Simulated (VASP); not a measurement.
# HC in VASP: further runs, part 2 of 2

VASP 6.6.1.

### 4 Single point, PBE+D3(BJ)

INCAR

```
PREC = Accurate ; ENCUT = 250
EDIFF = 1E-6 ; ISMEAR = 0
SIGMA = 0.01 ; LREAL = F
LASPH = T ; NELM = 100
ALGO = Normal ; ISIF = 2
LWAVE = F ; LCHARG = F
GGA = PE ; IVDW = 12
NBANDS = 27 ; ISYM = 0
```

KPOINTS

```
Automatic mesh
0
Gamma
  1 1 1
```

POSCAR

```
HC                                      
1.0
   15.1466940185      0.0000000000      0.0000000000
    0.0000000000     15.6466940185      0.0000000000
    0.0000000000      0.0000000000     16.1466940185
  C               H             
     6     6
Selective dynamics
Direct
     0.5018848714000015    0.4736544040000013    0.5808117775999975   F   F   F
     0.4658197649500168    0.4228481361864411    0.5182504631524876   T   T   T
     0.4639486992684372    0.4526338339663813    0.4366904236038758   T   T   T
     0.4981444609727536    0.5332304708598765    0.4177611761409650   T   T   T
     0.5341627608898138    0.5840597361711949    0.4803688528373751   T   T   T
     0.5360231474458309    0.5542513494561472    0.5619212810894376   T   T   T
     0.5033570474463344    0.4503615733557830    0.6445368563475976   T   T   T
     0.4391396001546097    0.3599006675379799    0.5332827760485980   T   T   T
     0.4357789163798990    0.4129652503801257    0.3877633495857581   T   T   T
     0.4967165554466729    0.5564974772449541    0.3540351687533064   T   T   T
     0.5608342813136636    0.6470337065578786    0.4655504070819678   T   T   T
     0.5641067185272426    0.5938047216224530    0.6110138015694228   T   T   T
```

Potentials or basis: VASP PAW PBE potentials, release 64 (C, H).

Run with:

```sh
$ cat potpaw_PBE.64/C/POTCAR potpaw_PBE.64/H/POTCAR > POTCAR
$ mpirun -np 4 vasp_gam > vasp.out
```

OUTCAR:

```text
PREC = Accurate
   ENCUT = 250
   EDIFF = 1E-6
   ISMEAR = 0
   LREAL = F
   LASPH = T
   NELM = 100
   ISIF = 2
   GGA = PE
   IVDW = 12
   ISYM = 0
 IVDW          = 12

 ion  position               nearest neighbor table
   1  0.502  0.474  0.581-   7 1.09   6 1.40   2 1.40
   2  0.466  0.423  0.518-   8 1.09   1 1.40   3 1.40
   3  0.464  0.453  0.437-   9 1.09   4 1.40   2 1.40
   4  0.498  0.533  0.418-  10 1.09   3 1.40   5 1.40
   5  0.534  0.584  0.480-  11 1.09   4 1.40   6 1.40
   6  0.536  0.554  0.562-  12 1.09   1 1.40   5 1.40
   7  0.503  0.450  0.645-   1 1.09
   8  0.439  0.360  0.533-   2 1.09
   9  0.436  0.413  0.388-   3 1.09
  10  0.497  0.556  0.354-   4 1.09
  11  0.561  0.647  0.466-   5 1.09
  12  0.564  0.594  0.611-   6 1.09

IMPORTANT INFORMATION: All symmetrisations will be switched off!
NOSYMM: (Re-)initialisation of all symmetry stuff for point group C_1.

----------------------------------------------------------------------------------------

                                     Primitive cell

  volume of cell :    3826.6968

  direct lattice vectors                    reciprocal lattice vectors
    15.146694018  0.000000000  0.000000000     0.066021008  0.000000000  0.000000000
     0.000000000 15.646694018  0.000000000     0.000000000  0.063911265  0.000000000
     0.000000000  0.000000000 16.146694018     0.000000000  0.000000000  0.061932182

  length of vectors
    15.146694018 15.646694018 16.146694018     0.066021008  0.063911265  0.061932182

  position of ions in fractional coordinates (direct lattice)
     0.501884871  0.473654404  0.580811778
     0.465819765  0.422848136  0.518250463
     0.463948699  0.452633834  0.436690424
     0.498144461  0.533230471  0.417761176
     0.534162761  0.584059736  0.480368853
     0.536023147  0.554251349  0.561921281
     0.503357047  0.450361573  0.644536856
     0.439139600  0.359900668  0.533282776
     0.435778916  0.412965250  0.387763350
     0.496716555  0.556497477  0.354035169
     0.560834281  0.647033707  0.465550407
     0.564106719  0.593804722  0.611013802

  ion indices of the primitive-cell ions
   primitive index   ion index
                 1           1
                 2           2
                 3           3
                 4           4
                 5           5
                 6           6
                 7           7
                 8           8
                 9           9
                10          10
                11          11
                12          12

----------------------------------------------------------------------------------------

 KPOINTS: Automatic mesh

Automatic generation of k-mesh.
 Grid dimensions read from file:
 generate k-points for:    1    1    1

 Generating k-lattice:

  Cartesian coordinates                     Fractional coordinates (reciprocal lattice)
     0.066021008  0.000000000  0.000000000     1.000000000  0.000000000  0.000000000
     0.000000000  0.063911265  0.000000000     0.000000000  1.000000000  0.000000000
     0.000000000  0.000000000  0.061932182     0.000000000  0.000000000  1.000000000

  Length of vectors
     0.066021008  0.063911265  0.061932182

  Shift w.r.t. Gamma in fractional coordinates (k-lattice)
     0.000000000  0.000000000  0.000000000

 Subroutine IBZKPT returns following result:
 ===========================================

 Found      1 irreducible k-points:

 Following reciprocal coordinates:
            Coordinates               Weight
  0.000000  0.000000  0.000000      1.000000
   k-points           NKPTS =      1   k-points in BZ     NKDIM =      1   number of bands    NBANDS=     28
   number of dos      NEDOS =    301   number of ions     NIONS =     12
   total plane-waves  NPLWV = 564480
   dimension x,y,z NGX =    80 NGY =   84 NGZ =   84
   dimension x,y,z NGXF=   160 NGYF=  168 NGZF=  168
   ions per type =               6   6
   NGX,Y,Z   is equivalent  to a cutoff of   8.78,  8.92,  8.65 a.u.
   NGXF,Y,Z  is equivalent  to a cutoff of  17.56, 17.85, 17.30 a.u.
 SYSTEM =  unknown system
   PREC   = accura    normal or accurate (medium, high low for compatibility)
   ISTART =      0    job   : 0-new  1-cont  2-samecut
   ICHARG =      2    charge: 1-file 2-atom 10-const
   ISPIN  =      1    spin polarized calculation?
   LNONCOLLINEAR =      F non collinear calculations
   LSORBIT =      F    spin-orbit coupling
   LASPH  =      T    aspherical Exc in radial PAW
   ENCUT  =  250.0 eV  18.37 Ry    4.29 a.u.  19.53 20.17 20.82*2*pi/ulx,y,z
   NELM   =    100;   NELMIN=  2; NELMDL= -5     # of ELM steps
   EDIFF  = 0.1E-05   stopping-criterion for ELM
   LREAL  =      F    real-space projection
   EDIFFG = 0.1E-04   stopping-criterion for IOM
   NSW    =      0    number of steps for IOM
   IBRION =     -1    ionic relax: 0-MD 1-quasi-New 2-CG
   NFREE  =      0    steps in history (QN), initial steepest desc. (CG)
   ISIF   =      2    stress and relaxation
   ISYM   =      0    0-nonsym 1-usesym 2-fastsym
   POTIM  = 0.5000    time-step for ionic-motion
   TEBEG  =    0.0;   TEEND  =   0.0 temperature during run
   PSTRESS=    0.0 pullay stress
   NELECT =      30.0000    total number of electrons
   NUPDOWN=      -1.0000    fix difference up-down
   EMIN   =  10.00;   EMAX   =-10.00  energy-range for DOS
   EFERMI =   0.00;   METHOD = LEGACY
   ISMEAR =     0;   SIGMA  =   0.01  broadening in eV -4-tet -1-fermi 0-gaus
   EFERMI_NEDOS =   21; number of points for ismear=-14 and -15
   IALGO  =     38    algorithm
   IMIX   =      4    mixing-type and parameters
     AMIX     =   0.40;   BMIX     =  1.00
     AMIX_MAG =   1.60;   BMIX_MAG =  1.00
  volume/ion in A,a.u.               =     318.89      2151.99
  Fermi-wavevector in a.u.,A,eV,Ry     =   0.325217  0.614572  1.439039  0.105766
  Thomas-Fermi vector in A             =   1.216020
   LORBIT       =      0    0 simple, 1 ext, 2 COOP (PROOUT), +10 PAW based schemes
   GGA     = PE    functional components
   LHFCALC =     F    Hartree Fock is set to
   AEXX    =    0.0000 exact exchange contribution
   IVDW    =    12    specifies the selected vdW correction
   LEPSILON=     F    determine dielectric tensor
   LRPA    =     F    only Hartree local field effects (RPA)
 non-spin polarized calculation
 Gauss-broadening in eV      SIGMA  =   0.01
  energy-cutoff  :      250.00
  volume of cell :     3826.70
 maximum number of plane-waves:     17136
 NGX is ok and might be reduce to    80
   NGX = 39   NGY = 41   NGZ = 41

 number of electron      29.9999991 magnetization

 Free energy of the ion-electron system (eV)
  ---------------------------------------------------
  entropy T*S    EENTRO =        -0.00000000
  ext. energy  EPLUGINS =         0.00000000
  ---------------------------------------------------
  free energy    TOTEN  =       -75.35382238 eV

  energy without entropy =      -75.35382238  energy(sigma->0) =      -75.35382238

 E-fermi :  -6.1373     XC(G=0):  -0.5485

 val. band max:       -6.2208866246   @ k =   0.0000   0.0000   0.0000
 cond. band min:      -1.0500505847   @ k =   0.0000   0.0000   0.0000
 fundamental gap:      5.1708360400
 Fermi energy:        -6.1372762097

 k-point     1 :       0.0000    0.0000    0.0000
  band No.  band energies     occupation
      1     -21.3288      2.00000
      2     -18.5262      2.00000
      3     -18.5233      2.00000
      4     -14.8319      2.00000
      5     -14.8238      2.00000
      6     -12.7589      2.00000
[... 19 lines left out ...]
     26       0.8413      0.00000
     27       0.8727      0.00000
 [bands above 27 left out]

------------------------ aborting loop because EDIFF is reached ----------------------------------------

 Edisp (eV)   -0.29807

 E8    (eV) :    -0.0906

  FORCE on cell =-STRESS in cart. coord.  units (eV):
  Direction    XX          YY          ZZ          XY          YZ          ZX
  --------------------------------------------------------------------------------------
  -------------------------------------------------------------------------------------
  Total     -14.67518   -14.84577   -14.79836    -0.00278     0.05881     0.00416
  in kB      -6.14427    -6.21569    -6.19584    -0.00116     0.02462     0.00174
  external pressure =       -6.19 kB  Pullay stress =        0.00 kB

 VOLUME and BASIS-vectors are now :
 -----------------------------------------------------------------------------
  energy-cutoff  :      250.00
  volume of cell :     3826.70
      direct lattice vectors                 reciprocal lattice vectors
    15.146694018  0.000000000  0.000000000     0.066021008  0.000000000  0.000000000
     0.000000000 15.646694018  0.000000000     0.000000000  0.063911265  0.000000000
     0.000000000  0.000000000 16.146694018     0.000000000  0.000000000  0.061932182

 POSITION                                       TOTAL-FORCE (eV/Angst)
 -----------------------------------------------------------------------------------
      7.60190      7.41113      9.37819         0.016618     -0.183646      0.511755
      7.05563      6.61618      8.36803        -0.205799     -0.488883      0.116195
      7.02729      7.08222      7.05111        -0.206496     -0.303630     -0.372267
      7.54524      8.34329      6.74546        -0.017882      0.178006     -0.492093
      8.09080      9.13860      7.75637         0.201927      0.475383     -0.107334
      8.11898      8.67220      9.07317         0.211231      0.307560      0.385308
      7.62420      7.04667     10.40714         0.004462     -0.071854      0.213223
      6.65151      5.63126      8.61075        -0.081467     -0.197998      0.030304
      6.60061      6.46154      6.26110        -0.089283     -0.132380     -0.167055
      7.52361      8.70735      5.71650        -0.005311      0.073544     -0.216184
      8.49479     10.12394      7.51710         0.083022      0.206826     -0.049011
      8.54435      9.29108      9.86585         0.088979      0.137071      0.147158
 -----------------------------------------------------------------------------------
    total drift:                               -0.000111     -0.000244     -0.001112

  FREE ENERGIE OF THE ION-ELECTRON SYSTEM (eV)
  ---------------------------------------------------
  free  energy   TOTEN  =       -75.6518938453 eV

  energy  without entropy=      -75.6518938453  energy(sigma->0) =      -75.65189385
```

It took 48 s on 4 MPI ranks of Intel Xeon Platinum 8559C (Emerald Rapids), shared host; peak memory 0.38 GiB.

The run converged, but a check on its numbers failed (symmetry, net force, bounds or a known fault of this set-up), so they aren't taken as properties of the molecule.

Caveat: the cutoff lies under the usual one of these potentials, so the numbers hold a large basis-set error.

In VASP's log, the TOTEN of an electronic step leaves out the dispersion correction, which the final TOTEN includes.

A closer look at the VASP input:

There is a fault in the input of the VASP run above. ENCUT = 250 eV lies below the default cutoff (ENMAX) of the C potential. An incomplete basis shows most in the stress, where it acts as a false pressure (Pulay stress), and so also in a relaxed cell. The usual choice for stresses is about 1.3 times the largest ENMAX.

The run was repeated with this line in the INCAR, and nothing else changed:

```
ENCUT = 520
```

|  | first run | second run |
| --- | --- | --- |
| pressure (GPa) | -0.62 | -0.01 |
| gap on the k mesh (eV) | 5.17 | 5.10 |
| largest force on an atom, counting any that are held fixed (eV/Å) | 0.544 | 0.066 |

With the change the largest force falls by 0.478 eV/Å and the pressure rises by 0.61 GPa. As far as this setting goes, the second run's values are the better ones. The other settings and the input cell are as before, and weren't tested.

Both runs used VASP 6.6.1, the later one in a build with local bug fixes that don't change this comparison. The second took 6.8 min on one core of an Intel Xeon Platinum 8259CL, on a shared host.
